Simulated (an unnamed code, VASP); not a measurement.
**PtSe2: VASP beside the unnamed code**

Aim: how closely do two programs agree when they are given the same cell, functional and k mesh? The cell is taken from a series of runs on this material, whose earlier steps may have relaxed, scaled, displaced or heated it; both programs get it as it stands.

Method: plane waves, with VASP 6.6.1 beside it; zone-centre phonons at PBE with D3(BJ), in the unnamed code.

## Step 1: The starting structure

The cell holds 9 atoms: 3 Pt and 6 Se. Its edges and angles: a = 3.747 Å, b = 3.747 Å, c = 49.320 Å, α = 90.0°, β = 90.0°, γ = 120.0°. Vacuum lies along c.

## Step 2: unnamed code: zone-centre phonons, PBE with D3(BJ)

The unnamed code runs on its PAW soft_1 files.

Second derivatives magnify differences that forces hide, and they need a tight electronic threshold.

Contents of input.yaml:

```yaml
crystal:
  lattice:
    - [3.7474803055, 0.0, 0.0]
    - [-1.8737401527, 3.2454131447, 0.0]
    - [0.0, 0.0, 49.32001344]
  atoms:
    - { symbol: Pt, position: [0.0, 0.0, 0.1925360075] }
    - { symbol: Se, position: [0.3333333333, 0.6666666667, 0.2185143093] }
    - { symbol: Se, position: [0.6666666667, 0.3333333333, 0.1658908212] }
    - { symbol: Pt, position: [0.0, 0.0, 0.2915652085] }
    - { symbol: Se, position: [0.3333333333, 0.6666666667, 0.3178138602] }
    - { symbol: Se, position: [0.6666666667, 0.3333333333, 0.2653165567] }
    - { symbol: Pt, position: [0.0, 0.0, 0.3905944094] }
    - { symbol: Se, position: [0.3333333333, 0.6666666667, 0.4172395957] }
    - { symbol: Se, position: [0.6666666667, 0.3333333333, 0.3646161076] }
  periodic: [true, true, false]
kpoints:
  mp_grid: { grid: [9, 9, 1] }
hamiltonian:
  xc: pbe
  dispersion: d3bj
  pseudopotentials: { kind: paw, paw: { folder: soft_1 } }
scf:
  occupations: { method: gaussian, width: 0.02 }
output:
  eigenvalues: true
phonons:
  method: dfpt
```

Started as:

```bash
$ dft run input.yaml --threads 8 --pin off --max-ram 20480MiB --backend cpu --events-out ev --progress --plain --runs-dir out
```

Numbers of over 12 decimals in the logs are rounded to 6 here.

Output:

```text
Warning: crystal.symmetry: narrowed to the stabiliser of the run's FFT grids — unitary ops 12 → 6. A phonons.method: dfpt run fills in the rows of the dynamical matrix that it does not solve by its symmetry operations, which is exact only for operations that map its FFT grids onto themselves: filled in by any other, the frequencies could depend on the order in which like atoms are typed, or, by more than the grids' own error, on where the crystal sits among the grids' points. Excluded: 6 operations. The run can therefore solve more perturbations, solve them on more k-points, or both, and cost more. [rest of the remark cut]
Engine: dft, aarch64-unknown-linux-gnu
Pseudopotentials: kind: paw
Pseudopotential: Pt, paw, valence charge 18, recommended cutoff 420 eV (normal), soft_1/Pt.paw
Pseudopotential: Se, paw, valence charge 16, recommended cutoff 420 eV (normal), soft_1/Se.paw
Functional definition: PBE
  parameter kappa = 0.804
  parameter beta = 0.066725
  exchange = pbe_x(kappa = kappa, mu = beta*pi^2/3)
  correlation = pbe_c(beta = beta)
Crystal: 9 atoms, lattice volume = 599.836 Å³
Basis set: ecut = 420 eV, 11805 PW (Γ), exchange–correlation on 54×54×720 points (8 copies of the dense FFT grid, shifted against one another)
Bands: 90, of which v1, the nominal top of the filled ones, is band 75 counted from 1 (74 counted from 0)
Symmetry: 12 space group operations
k-points: 25 of 81 (irreducible under 2 space group operations, time reversal used)
Non-local potential: Pt, projectors of the file, l = 0: 3, l = 1: 2, l = 2: 2, l = 3: 1
Non-local potential: Se, projectors of the file, l = 0: 2, l = 1: 2, l = 2: 3, l = 3: 1
PAW form: soft (Blöchl's): semilocal exchange-correlation on the pseudo side does not see the compensation charge
PAW one-centre angular grid: Pt, 590 points (default); XC on 64 Gauss nodes
PAW one-centre angular grid: Se, 590 points (default); XC on 64 Gauss nodes
Initial density: superposition of atomic densities (neutral atoms: chi_scale 0, normalization atom)
Initial wavefunctions: pseudopotential atomic-orbital guess
Functional: x = pbe(κ = 0.804, μ = 0.219515), c = pbe(β = 0.066725)
SCF iter   1: F=—  HF=-70398.033304 eV  |F-HF|=—  |Δ(HF+E_count)|=         —  Δρ=4.37e-2  dr2=1.27e1  ethr=3.10e-3  ⟨swp⟩=12.0  Hψ=11549  notcnv=0  defer=27
preconditioner: auto → Resta (q_TF=auto, 2.166 Å⁻¹)  ε∞=2.6  [insulator: Δε(μ)=0.810 eV  Ē_g=9.593 eV  σ=0.020 eV  W_gap=1.00  n_scr=122 (ndim 8)  ℏωp=12.3 eV  f_vac=0.683  D(μ)=0.00/eV (n_scr^D=0)  ε∞_Penn≈2.6  vacuum switching on, ρ_ref=6.7e-3 e/Å³]
SCF iter   2: F=—  HF=-70396.862993 eV  |F-HF|=—  |Δ(HF+E_count)|=    1.17e0  Δρ=2.30e-2  dr2=6.30e0  ethr=3.10e-3  ⟨swp⟩=4.1  Hψ=5534  notcnv=0  defer=225
preconditioner: auto → LDOS  [insulator: Δε(μ)=0.055 eV  Ē_g=10.000 eV  σ=0.020 eV  W_gap=0.75  n_scr=122 (ndim 8)  ℏωp=12.3 eV  f_vac=0.684  D(μ)=6.90/eV (n_scr^D=22)  ε∞_Penn≈2.5  β→1.0]
SCF iter   3: F=—  HF=-70395.803917 eV  |F-HF|=—  |Δ(HF+E_count)|=    1.06e0  Δρ=5.29e-3  dr2=7.69e-2  ethr=3.10e-3  ⟨swp⟩=3.3  Hψ=4017  notcnv=0  defer=225
SCF iter   4: F=—  HF=-70395.791691 eV  |F-HF|=—  |Δ(HF+E_count)|=   1.22e-2  Δρ=1.40e-3  dr2=6.41e-2  ethr=5.13e-5  ⟨swp⟩=5.1  Hψ=6285  notcnv=0  defer=225
SCF iter   5: F=—  HF=-70395.782873 eV  |F-HF|=—  |Δ(HF+E_count)|=   8.82e-3  Δρ=5.28e-4  dr2=3.47e-3  ethr=4.27e-5  ⟨swp⟩=3.2  Hψ=2997  notcnv=0  defer=225
SCF iter   6: F=—  HF=-70395.782724 eV  |F-HF|=—  |Δ(HF+E_count)|=   1.49e-4  Δρ=1.71e-4  dr2=1.16e-3  ethr=2.31e-6  ⟨swp⟩=4.0  Hψ=4165  notcnv=0  defer=225
SCF iter   7: F=—  HF=-70395.782797 eV  |F-HF|=—  |Δ(HF+E_count)|=   7.30e-5  Δρ=6.29e-5  dr2=7.58e-5  ethr=7.74e-7  ⟨swp⟩=2.6  Hψ=2751  notcnv=0  defer=225
SCF iter   8: F=—  HF=-70395.782813 eV  |F-HF|=—  |Δ(HF+E_count)|=   1.66e-5  Δρ=2.31e-5  dr2=5.15e-6  ethr=5.05e-8  ⟨swp⟩=3.0  Hψ=3549  notcnv=0  defer=225
SCF iter   9: F=—  HF=-70395.782905 eV  |F-HF|=—  |Δ(HF+E_count)|=   9.13e-5  Δρ=4.99e-6  dr2=2.04e-7  ethr=3.43e-9  ⟨swp⟩=3.2  Hψ=4244  notcnv=0  defer=225
SCF iter  10: F=—  HF=-70395.782905 eV  |F-HF|=—  |Δ(HF+E_count)|=   1.24e-7  Δρ=8.95e-7  dr2=7.74e-9  ethr=1.36e-10  ⟨swp⟩=4.0  Hψ=4993  notcnv=0  defer=225
SCF iter  11: F=—  HF=-70395.782905 eV  |F-HF|=—  |Δ(HF+E_count)|=   2.90e-8  Δρ=3.29e-7  dr2=1.15e-9  ethr=5.16e-12  ⟨swp⟩=3.6  Hψ=4215  notcnv=0  defer=225
SCF iter  12: F=—  HF=-70395.782905 eV  |F-HF|=—  |Δ(HF+E_count)|=   3.57e-9  Δρ=7.36e-8  dr2=2.21e-11  ethr=1.00e-12  ⟨swp⟩=3.0  Hψ=3538  notcnv=0  defer=225
SCF iter  13: F=-70395.782905 eV  HF=-70395.782905 eV  |F-HF|=1.73e-9  |Δ(HF+E_count)|=   2.53e-9  Δρ=1.80e-8  dr2=2.14e-12  ethr=1.00e-12  ⟨swp⟩=23.5  Hψ=18592  notcnv=0
SCF 1 converged in 13 iterations: F = -70395.782905 eV  dr2 = 2.14e-12
  greatest PAW one-centre occupation: 1.000 electrons in one spin orbital (limit 2), on the Pt atom at site 3 (counted from 0), in its partial waves of l = 0
DFPT response loops at Γ: preconditioner auto → none (partly filled bands, converged f_vac=0.685); β = 0.50; Broyden in place of MSR1
SCF converged after 13 iterations
Free energy (F): -70395.782905 eV
Harris-Foulkes:  -70395.782905 eV  (|F-HF|=1.73e-9)
Internal energy: -70395.782848 eV  (E = F + TS)
E sigma→0 (E₀):  -70395.782876 eV
Entropy (-TS):   -0.000057 eV (-0.006 meV/atom)
Fermi energy:    -4.590924 eV
--- Per-component energies (eV) ---
  E_band       = -5564.256919
  E_kinetic    = 2452.030100
  E_local      = -1283646.827857  (includes V_loc(G=0)·N_el)
  E_nonlocal   = -1512.600370
  E_hartree    = 640293.058005
  E_xc         = -1208.186166
  E_vxc        = -1357.400082  (∫ρ·V_xc dr)
  E_paw        = -41233.710407  (= ΣΔE_a)
  E_vpaw       = -2085.576536  (= ΣTr[D̂ρ^β])
  E_aug_tail   = 0.001092  (compensation charges beyond the density's cutoff)
  E_ewald      = 614464.225489
  E_disp       = -3.772735  (pairwise vdW)
  E_smearing   = -0.000057  (= −TS)
  E_closure    = -0.000000  (closes the sum)
  Σ components = -70395.782905   (vs F -70395.782905, Δ=0.00e0)
--- Band table (eV; the first three rows and the last of 25) ---
  k-point 0: bands = [... 71 lower, -5.7434, -5.7434, -5.7027, -4.6169, -3.3784, -3.3784, -2.8993, -2.8993, ... 11 higher]
  k-point 1: bands = [... 71 lower, -5.9349, -5.7272, -5.0305, -4.7754, -3.7043, -3.5944, -3.4978, -3.3095, ... 11 higher]
  k-point 2: bands = [... 71 lower, -6.0320, -5.8988, -5.8659, -5.2668, -4.4560, -3.9208, -3.8424, -3.2488, ... 11 higher]
  k-point 24: bands = [... 71 lower, -6.9582, -6.5405, -6.1499, -5.6710, -4.3795, -4.2188, -3.8537, -3.5565, ... 11 higher]
  ° read free of the cell's end (the report's vacuum.weakly_bound_levels)
--- Phonons (Γ-DFPT): 18 representative perturbations + reference, on 25 of 81 k-points (Σ response iterations 77) ---
  ASR residual: 8.163e-5 → 0.000e0 eV/Å²; symmetrization residual: 2.621e-5 eV/Å²
  The last average, over the group as it would stand without the narrowing to the FFT grids, took up to 2.247e-5 eV/Å² of the zone centre's force constants
  pairwise dispersion correction: d3bj (s6 = 1.0, s8 = 0.7875, a1 = 0.4289, a2_bohr = 4.4407), with the weights of each atom's references fixed at the reference crystal's, and the forces and stress that the weights' published response gives there kept as a pressure on the atom's counted neighbours (hamiltonian.dispersion)
  ASR residual per site (eV/Å²): 6.45e-5 1.92e-5 6.33e-6 8.16e-5 4.84e-5 3.06e-5 3.75e-5 2.76e-5 4.76e-6
  Γ frequencies (cm⁻¹): 0.00 0.00 0.00 23.16 23.16 24.56 37.96 37.96 44.49 166.90 166.90 169.05 169.05 170.83 170.83 197.39 198.54 201.75 213.79 213.79 221.63 222.33 222.33 225.06 226.50 229.63 229.63
  non-analytic LO–TO correction: not included (Born effective charges unavailable; polar crystals: no LO–TO splitting at Γ)
```

It took 11 min on 8 threads of Arm Neoverse V1, shared host; peak memory 5.3 GiB.

In the SCF lines HF is the Harris–Foulkes energy and dr2 the Hartree energy of the density residual, in eV; the loop may stop once dr2 is under the threshold and the program's other checks hold. Hψ counts applications of the Hamiltonian.

[end of part 1 of 3]

[Lines on the potential files, build, host, timing and source positions are cut from VASP's logs without a mark.]

[Logs are printed without paths, hosts, clocks, repeated set-up lines and the standing remarks that a program may print on its own settings, such as how far it seeks lower states.]

[Hosts, paths, dates, database ids (printed as entryN), source tags and the programs' standing remarks are cut or masked in the printed files.]
